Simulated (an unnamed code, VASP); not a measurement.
# Cross-check of TiO2 (Rutile) between VASP and the unnamed code

One calculation is typed for both programs; each brings its own data sets. How far apart do they land? The cell is taken from a series of runs on this material, whose earlier steps may have relaxed, scaled, displaced or heated it; both programs get it as it stands.

Calculated with the unnamed code; plane waves, with VASP 6.6.1 beside it; G0W0 gap at r2SCAN, DFT+U.

## (1) The starting structure

The structure is tetragonal, space group P4_2/mnm (No. 136). The conventional cell has a = 4.592 Å, b = 4.592 Å, c = 2.957 Å, α = 90.00°, β = 90.00°, γ = 90.00°. Nearest to Ti lie 6 O at 1.95 to 1.98 Å. Nearest to O lie 3 Ti at 1.95 to 1.98 Å. Farther neighbours and most contacts between anions are not listed.

Coordinates:

```cif
data_structure
_symmetry_space_group_name_H-M 'P4_2/mnm'
_symmetry_Int_Tables_number 136
_cell_length_a 4.5922
_cell_length_b 4.5922
_cell_length_c 2.9574
_cell_angle_alpha 90.000
_cell_angle_beta 90.000
_cell_angle_gamma 90.000
_cell_volume 62.37
loop_
_atom_site_label
_atom_site_type_symbol
_atom_site_symmetry_multiplicity
_atom_site_Wyckoff_symbol
_atom_site_fract_x
_atom_site_fract_y
_atom_site_fract_z
_atom_site_occupancy
Ti1 Ti 2 a 0.00000 0.00000 0.00000 1
O1 O 4 f 0.30496 0.30496 0.00000 1
```

## (2) VASP: G0W0 gap, r2SCAN, DFT+U

Quasiparticle shifts depend on high empty states and on the cores, so they are the hardest test of two PAW sets.

Lines of VASP's logs that name or quote its potential files are left out.

The run reads the wave functions of an earlier VASP run, which isn't shown here.

File INCAR:

```
SYSTEM = TiO2
PREC = Accurate
ENCUT = 440
ISMEAR = 0
SIGMA = 0.01
LREAL = .FALSE.
METAGGA = R2SCAN
LASPH = .TRUE.
NBANDS = 288
LMAXMIX = 4
ALGO = EVGW0
NELMGW = 1
ENCUTGW = 150
NOMEGA = 64
PRECFOCK = Fast
NBANDSGW = 32
LWAVE = .FALSE.
LCHARG = .FALSE.
```

File POSCAR:

```
TiO2
1.0
    4.5922000000      0.0000000000      0.0000000000
    0.0000000000      4.5922000000      0.0000000000
    0.0000000000      0.0000000000      2.9574000000
Ti O
2 4
Direct
    0.0000000000      0.0000000000      0.0000000000
    0.5000000000      0.5000000000      0.5000000000
    0.3049600000      0.3049600000      0.0000000000
    0.1950400000      0.8049600000      0.5000000000
    0.6950400000      0.6950400000      0.0000000000
    0.8049600000      0.1950400000      0.5000000000
```

File KPOINTS:

```
Automatic mesh
0
Gamma
4 4 6
0 0 0
```

PAW data sets: Ti_sv_GW and O_GW (PBE family, release 64).

On the command line:

```
$ mpirun -np 8 vasp_std
```

Numbers of over 12 decimals in the logs are rounded to 6 here.

What it wrote:

```text
[banner, memory and clock lines left out]
running    8 mpi-ranks, on    1 nodes
 distrk:  each k-point on    8 cores,    1 groups
 distr:  one band on    1 cores,    8 groups

 POSCAR found type information on POSCAR TiO
 POSCAR found :  2 types and       6 ions
|                                                                             |
|           W    W    AA    RRRRR   N    N  II  N    N   GGGG   !!!           |
|           W    W   A  A   R    R  NN   N  II  NN   N  G    G  !!!           |
|           W    W  A    A  R    R  N N  N  II  N N  N  G       !!!           |
|           W WW W  AAAAAA  RRRRR   N  N N  II  N  N N  G  GGG   !            |
|           WW  WW  A    A  R   R   N   NN  II  N   NN  G    G                |
|           W    W  A    A  R    R  N    N  II  N    N   GGGG   !!!           |
|                                                                             |
|     For optimal performance we recommend to set                             |
|       NCORE = 2 up to number-of-cores-per-socket                            |
|     NCORE specifies how many cores store one orbital (NPAR=cpu/NCORE).      |
|     This setting can greatly improve the performance of VASP for DFT.       |
|     The default, NCORE=1 might be grossly inefficient on modern             |
|     multi-core architectures or massively parallel machines. Do your [...]  |
|     Unfortunately you need to use the default for GW and RPA                |
|     calculations (for HF NCORE is supported but not extensively tested      |
|     yet).                                                                   |
|                                                                             |

|                                                                             |
|               ----> ADVICE to this user running VASP <----                  |
|                                                                             |
|     You enforced a specific xc type in the INCAR file but a different       |
|     [... a line on the potential file left out ...]
|     I HOPE YOU KNOW WHAT YOU ARE DOING!                                     |
|                                                                             |

|                                                                             |
|           W    W    AA    RRRRR   N    N  II  N    N   GGGG   !!!           |
|           W    W   A  A   R    R  NN   N  II  NN   N  G    G  !!!           |
|           W    W  A    A  R    R  N N  N  II  N N  N  G       !!!           |
|           W WW W  AAAAAA  RRRRR   N  N N  II  N  N N  G  GGG   !            |
|           WW  WW  A    A  R   R   N   NN  II  N   NN  G    G                |
|           W    W  A    A  R    R  N    N  II  N    N   GGGG   !!!           |
|                                                                             |
|     The default for ENCUTGWSOFT is different in this version of VASP.       |
|     please manually set ENCUTGWSOFT =150 in the INCAR file.                 |
|                                                                             |

 LDA part: xc-table for (None), standard interpolation
 found WAVECAR, reading the header
 POSCAR, INCAR and KPOINTS ok, starting setup
 FFT: planning ... GRIDC
 FFT: planning ... GRID_SOFT
 FFT: planning ... GRID
 reading WAVECAR
 the WAVECAR file was read successfully
 initial charge from wavefunction

 The Fermi energy was updated, please check that it is located mid-gap
 values below the HOMO (VB) or above the LUMO (CB) will cause erroneous energies
 E-fermi :   6.1653

 calculate exact exchange contribution
 the WAVEDER file was read successfully
energies w=
    0.000    0.000    1.183    0.000    2.363    0.000    3.537    0.000
    4.704    0.000    5.861    0.000    7.007    0.000    8.138    0.000
    9.256    0.000   10.359    0.000   11.447    0.000   12.520    0.000
   13.578    0.000   14.621    0.000   15.652    0.000   16.671    0.000
   17.679    0.000   18.677    0.000   19.669    0.000   20.655    0.000
   21.637    0.000   22.617    0.000   23.598    0.000   24.582    0.000
   25.571    0.000   26.568    0.000   27.574    0.000   28.595    0.000
   29.632    0.000   30.689    0.000   31.770    0.000   32.878    0.000
   34.018    0.000   35.194    0.000   36.413    0.000   37.679    0.000
   39.001    0.000   40.386    0.000   41.842    0.000   43.378    0.000
   45.009    0.000   46.745    0.000   48.604    0.000   50.605    0.000
   52.769    0.000   55.122    0.000   57.698    0.000   60.536    0.000
   63.685    0.000   67.204    0.000   71.170    0.000   75.682    0.000
   80.868    0.000   86.896    0.000   93.995    0.000  102.484    0.000
  112.816    0.000  125.664    0.000  142.065    0.000  163.710    0.000
  193.556    0.000  237.280    0.000  307.343    0.000  437.462    0.000
 responsefunction array rank=     272
 LDA part: xc-table for (None), standard interpolation

 allocating   8 responsefunctions rank=   272
 shmem allocating  64 responsefunctions rank=   272
 response function shared by NCSHMEM nodes    1
 Doing            8  frequencies on each core in blocks of           64
NQ=   1    0.0000    0.0000    0.0000,
|.........|.........|.........|.........|.........|.........|.........|.........
 performed       1658000 updates of chi_q(r,r)
 total number of BLAS operations        931.96 Gflops
NQ=   2    0.2500    0.0000    0.0000,
|.........|.........|.........|.........|.........|.........|.........|.........
 performed       4201000 updates of chi_q(r,r)
 total number of BLAS operations       2234.47 Gflops
NQ=   3    0.5000    0.0000    0.0000,
|.........|.........|.........|.........|.........|.........|.........|.........
 performed       6154000 updates of chi_q(r,r)
 total number of BLAS operations       3274.89 Gflops
NQ=   4    0.2500    0.2500    0.0000,
|.........|.........|.........|.........|.........|.........|.........|.........
 performed       8292000 updates of chi_q(r,r)
 total number of BLAS operations       4378.43 Gflops
NQ=   5    0.5000    0.2500    0.0000,
|.........|.........|.........|.........|.........|.........|.........|.........
 performed      10835000 updates of chi_q(r,r)
 total number of BLAS operations       5712.02 Gflops
NQ=   6    0.5000    0.5000    0.0000,
|.........|.........|.........|.........|.........|.........|.........|.........
 performed      12493000 updates of chi_q(r,r)
 total number of BLAS operations       6554.78 Gflops
NQ=   7    0.0000    0.0000    0.1667,
|.........|.........|.........|.........|.........|.........|.........|.........
 performed      14520000 updates of chi_q(r,r)
 total number of BLAS operations       7634.46 Gflops
NQ=   8    0.2500    0.0000    0.1667,
|.........|.........|.........|.........|.........|.........|.........|.........
 performed      17505000 updates of chi_q(r,r)
 total number of BLAS operations       9299.35 Gflops
NQ=   9    0.5000    0.0000    0.1667,
|.........|.........|.........|.........|.........|.........|.........|.........
 performed      20048000 updates of chi_q(r,r)
 total number of BLAS operations      10612.18 Gflops
NQ=  10    0.2500    0.2500    0.1667,
|.........|.........|.........|.........|.........|.........|.........|.........
 performed      22739000 updates of chi_q(r,r)
 total number of BLAS operations      12034.12 Gflops
NQ=  11    0.5000    0.2500    0.1667,
|.........|.........|.........|.........|.........|.........|.........|.........
 performed      25724000 updates of chi_q(r,r)
 total number of BLAS operations      13624.19 Gflops
NQ=  12    0.5000    0.5000    0.1667,
|.........|.........|.........|.........|.........|.........|.........|.........
 performed      27751000 updates of chi_q(r,r)
 total number of BLAS operations      14720.68 Gflops
NQ=  13    0.0000    0.0000    0.3333,
|.........|.........|.........|.........|.........|.........|.........|.........
 performed      29778000 updates of chi_q(r,r)
 total number of BLAS operations      15767.14 Gflops
NQ=  14    0.2500    0.0000    0.3333,
|.........|.........|.........|.........|.........|.........|.........|.........
 performed      32763000 updates of chi_q(r,r)
 total number of BLAS operations      17406.90 Gflops
NQ=  15    0.5000    0.0000    0.3333,
|.........|.........|.........|.........|.........|.........|.........|.........
 performed      35306000 updates of chi_q(r,r)
 total number of BLAS operations      18782.48 Gflops
NQ=  16    0.2500    0.2500    0.3333,
|.........|.........|.........|.........|.........|.........|.........|.........
 performed      37997000 updates of chi_q(r,r)
 total number of BLAS operations      20260.29 Gflops
NQ=  17    0.5000    0.2500    0.3333,
|.........|.........|.........|.........|.........|.........|.........|.........
 performed      40982000 updates of chi_q(r,r)
 total number of BLAS operations      21976.01 Gflops
NQ=  18    0.5000    0.5000    0.3333,
|.........|.........|.........|.........|.........|.........|.........|.........
 performed      43009000 updates of chi_q(r,r)
 total number of BLAS operations      23072.50 Gflops
NQ=  19    0.0000    0.0000    0.5000,
|.........|.........|.........|.........|.........|.........|.........|.........
 performed      44667000 updates of chi_q(r,r)
 total number of BLAS operations      24039.96 Gflops
NQ=  20    0.2500    0.0000    0.5000,
|.........|.........|.........|.........|.........|.........|.........|.........
 performed      47210000 updates of chi_q(r,r)
 total number of BLAS operations      25458.19 Gflops
NQ=  21    0.5000    0.0000    0.5000,
|.........|.........|.........|.........|.........|.........|.........|.........
 performed      49163000 updates of chi_q(r,r)
 total number of BLAS operations      26450.78 Gflops
NQ=  22    0.2500    0.2500    0.5000,
|.........|.........|.........|.........|.........|.........|.........|.........
 performed      51301000 updates of chi_q(r,r)
 total number of BLAS operations      27624.93 Gflops
NQ=  23    0.5000    0.2500    0.5000,
|.........|.........|.........|.........|.........|.........|.........|.........
 performed      53844000 updates of chi_q(r,r)
 total number of BLAS operations      29086.47 Gflops
NQ=  24    0.5000    0.5000    0.5000,
|.........|.........|.........|.........|.........|.........|.........|.........
 performed      55502000 updates of chi_q(r,r)
 total number of BLAS operations      29956.20 Gflops
 resolving degeneracies of screened two electron integrals

 calculate QP shifts <psi_nk| G(iteration)W_0 |psi_nk>: iteration 1
 entering main loop
```

Parts of OUTCAR (step 2):

```text
ion  position               nearest neighbor table
   1  0.000  0.000  0.000-   4 1.95   6 1.95   4 1.95   6 1.95   5 1.98   3 1.98
   2  0.500  0.500  0.500-   3 1.95   5 1.95   3 1.95   5 1.95   4 1.98   6 1.98
   3  0.305  0.305  0.000-   2 1.95   2 1.95   1 1.98
   4  0.195  0.805  0.500-   1 1.95   1 1.95   2 1.98
   5  0.695  0.695  0.000-   2 1.95   2 1.95   1 1.98
   6  0.805  0.195  0.500-   1 1.95   1 1.95   2 1.98

  LATTYP: Found a simple tetragonal cell.
 ALAT       =     4.5922000000
 C/A-ratio  =     0.6440050520

 Subroutine GETGRP returns: Found 16 space group operations
 (whereof  8 operations were pure point group operations)

The static configuration has the point symmetry D_2h.
 The point group associated with its full space group is D_4h.

 Found     24 irreducible k-points:

   k-points           NKPTS =     24   k-points in BZ     NKDIM =     96   number of bands    NBANDS=    288

   dimension x,y,z NGX =    32 NGY =   32 NGZ =   20
   dimension x,y,z NGXF=    64 NGYF=   64 NGZF=   40

   ENCUT  =  440.0 eV  32.34 Ry    5.69 a.u.   7.85  7.85  5.06*2*pi/ulx,y,z

   NELECT =      48.0000    total number of electrons

  energy-cutoff  :      440.00
  volume of cell :       62.37
      direct lattice vectors                 reciprocal lattice vectors
     4.592200000  0.000000000  0.000000000     0.217760550  0.000000000  0.000000000
     0.000000000  4.592200000  0.000000000     0.000000000  0.217760550  0.000000000
     0.000000000  0.000000000  2.957400000     0.000000000  0.000000000  0.338134848

 k-points in reciprocal lattice and weights: Automatic mesh
   0.00000000  0.00000000  0.00000000       0.010
   0.25000000  0.00000000  0.00000000       0.042
   0.50000000  0.00000000  0.00000000       0.021
   0.25000000  0.25000000  0.00000000       0.042
   0.50000000  0.25000000  0.00000000       0.042
   0.50000000  0.50000000  0.00000000       0.010
   0.00000000  0.00000000  0.16666667       0.021
   0.25000000  0.00000000  0.16666667       0.083
   0.50000000  0.00000000  0.16666667       0.042
[...]
0.50000000  0.25000000  0.50000000       0.042
   0.50000000  0.50000000  0.50000000       0.010

 E-fermi :   6.1653

 QP shifts <psi_nk| G(iteration)W_0 |psi_nk>: iteration 1
 for sc-GW calculations column KS-energies equals QP-energies in previous step
 and V_xc(KS)=  KS-energies - (<T + V_ion + V_H > + <T+V_H+V_ion>^1  + <V_x>^1)
 k-point   1 :       0.0000    0.0000    0.0000
  band No.  KS-energies  QP-energies   sigma(KS)   V_xc(KS)     V^pw_x(r,r')   Z            occupation Imag(sigma)
    ...
     21       3.9349       3.8192     -21.1363     -20.9811     -25.4407       0.7459       2.0000       0.2559
     22       4.2414       4.2026     -20.8940     -20.8417     -25.2073       0.7407       2.0000       0.2623
     23       4.2414       4.2026     -20.8940     -20.8417     -25.2073       0.7407       2.0000       0.2623
     24       4.7877       4.7049     -20.7277     -20.6144     -25.2616       0.7302       2.0000       0.2794
     25       7.5428       7.8262     -17.2663     -17.6508     -10.7895       0.7368       0.0000      -0.3187
     26       7.7922       8.1319     -17.0476     -17.5079     -10.8197       0.7381       0.0000      -0.3114
     27       8.1211       8.3742     -17.6144     -17.9678     -10.7873       0.7162       0.0000      -0.3606
     28       8.2018       8.4748     -17.9163     -18.2944     -11.0450       0.7220       0.0000      -0.3585
    ...

 k-point   2 :       0.2500    0.0000    0.0000
  band No.  KS-energies  QP-energies   sigma(KS)   V_xc(KS)     V^pw_x(r,r')   Z            occupation Imag(sigma)
    ...
     21       3.2913       3.0945     -19.9600     -19.6916     -24.2203       0.7335       2.0000       0.2985
     22       3.6074       3.4323     -20.8251     -20.5894     -25.0242       0.7427       2.0000       0.2605
     23       3.9002       3.7900     -20.3819     -20.2316     -24.7395       0.7329       2.0000       0.2866
     24       4.5294       4.4263     -20.4966     -20.3555     -25.0562       0.7307       2.0000       0.2875
     25       7.8152       8.1322     -17.4489     -17.8828     -11.0259       0.7303       0.0000      -0.3280
     26       8.1288       8.4709     -17.2330     -17.7026     -10.9037       0.7283       0.0000      -0.3371
     27       8.4259       8.7060     -18.1051     -18.4980     -11.1676       0.7129       0.0000      -0.3736
     28       8.4889       8.7874     -18.0771     -18.4982     -11.2514       0.7089       0.0000      -0.3756
    ...

 k-point   3 :       0.5000    0.0000    0.0000
  band No.  KS-energies  QP-energies   sigma(KS)   V_xc(KS)     V^pw_x(r,r')   Z            occupation Imag(sigma)
    ...
     21       3.0277       2.7750     -20.4164     -20.0738     -24.6819       0.7377       2.0000       0.2827
     22       3.0277       2.7750     -20.4164     -20.0738     -24.6819       0.7377       2.0000       0.2827
     23       3.9838       3.8371     -20.0833     -19.8816     -24.6782       0.7271       2.0000       0.3068
     24       3.9838       3.8371     -20.0833     -19.8816     -24.6782       0.7271       2.0000       0.3068
     25       8.1838       8.5283     -17.5222     -17.9975     -11.0555       0.7247       0.0000      -0.3483
     26       8.1838       8.5283     -17.5222     -17.9975     -11.0555       0.7247       0.0000      -0.3483
     27       8.7295       9.0132     -18.4027     -18.8058     -11.3527       0.7038       0.0000      -0.3995
     28       8.7295       9.0132     -18.4027     -18.8058     -11.3527       0.7038       0.0000      -0.3995
    ...

 k-point   4 :       0.2500    0.2500    0.0000
  band No.  KS-energies  QP-energies   sigma(KS)   V_xc(KS)     V^pw_x(r,r')   Z            occupation Imag(sigma)
    ...
     21       2.9482       2.7135     -19.2287     -18.9046     -23.8942       0.7241       2.0000       0.3571
     22       3.5024       3.3220     -20.8041     -20.5603     -25.1069       0.7403       2.0000       0.2675
     23       3.6361       3.4471     -20.2121     -19.9540     -24.3984       0.7327       2.0000       0.2833
     24       4.3285       4.2350     -20.5143     -20.3867     -25.0069       0.7329       2.0000       0.2837
     25       7.5965       7.9072     -17.3196     -17.7412     -10.9372       0.7370       0.0000      -0.3145
     26       8.2119       8.4869     -17.9277     -18.3089     -11.0374       0.7212       0.0000      -0.3599
     27       8.2236       8.5705     -17.4601     -17.9388     -11.0163       0.7246       0.0000      -0.3492
     28       8.7339       9.0180     -18.4141     -18.8182     -11.3674       0.7029       0.0000      -0.3997
    ...

[... 4 further parts left out ...]
```

## Going back to the frequency grid

The frequency grid of VASP's run of step 2 drew no warning, which doesn't mean that it is fine enough. With NOMEGA = 64 and the range left to VASP, the grid reaches 437 eV, and near 10 eV its points lie 1.10 eV apart. Unless CSHIFT is set, fewer frequencies also mean a wider broadening of the response, and a wide broadening shifts the quasiparticle levels.

The rerun takes more frequencies, sets the end of the grid's dense part (OMEGAMAX), and fixes CSHIFT so that grid and broadening can be tested one at a time. After a fresh ground state and empty bands, the GW step runs with these changes:

```diff
-NOMEGA = 64
+NOMEGA = 384
+MAXMEM = 1400
+OMEGAMAX = 30
+CSHIFT = 0.2
```

MAXMEM only caps each rank's memory. All runs of the test:

| run | NOMEGA | OMEGAMAX (eV) | CSHIFT (eV) | spacing near 10 eV (eV) | gap (eV) |
| --- | --- | --- | --- | --- | --- |
| first run | 64 | default | default | 1.10 | 3.100 |
| the same again | 64 | default | default | 1.10 | 3.101 |
| test | 192 | 30 | 0.4 | 0.31 | 3.010 |
| test | 192 | 30 | 0.2 | 0.31 | 2.982 |
| rerun | 384 | 30 | 0.2 | 0.15 | 2.984 |

Doubling the grid from 192 to 384 points moves the gap by 2 meV. Halving the broadening from 0.4 to 0.2 eV moves it by 28 meV. That leaves about 0.03 eV of doubt from the frequency integration. The first run was on 8 MPI ranks of Intel Xeon Platinum 8488C (Sapphire Rapids), shared host. The new runs used another build of VASP 6.6.1, on 16 MPI ranks of AMD EPYC (Zen 4) in a virtual machine, shared host.

The quasiparticle gap on this mesh is 2.98 eV, not 3.10 eV: the first grid put it 0.12 eV (4 %) too high. The smallest direct gap goes from 3.12 to 3.01 eV. Any other number that rests on VASP's first quasiparticle levels is still that of the coarse grid. Convergence in the bands, the response cutoff and the k mesh is a separate matter, which this test doesn't settle.

(Part 1 of 2 ends here.)

[Lines on the potential files, build, host, timing and source positions are cut from VASP's logs without a mark.]

[Logs are printed without paths, hosts, clocks, repeated set-up lines and the standing remarks that a program may print on its own settings, such as how far it seeks lower states.]

[Hosts, paths, dates, database ids (printed as entryN), source tags and the programs' standing remarks are cut or masked in the printed files.]
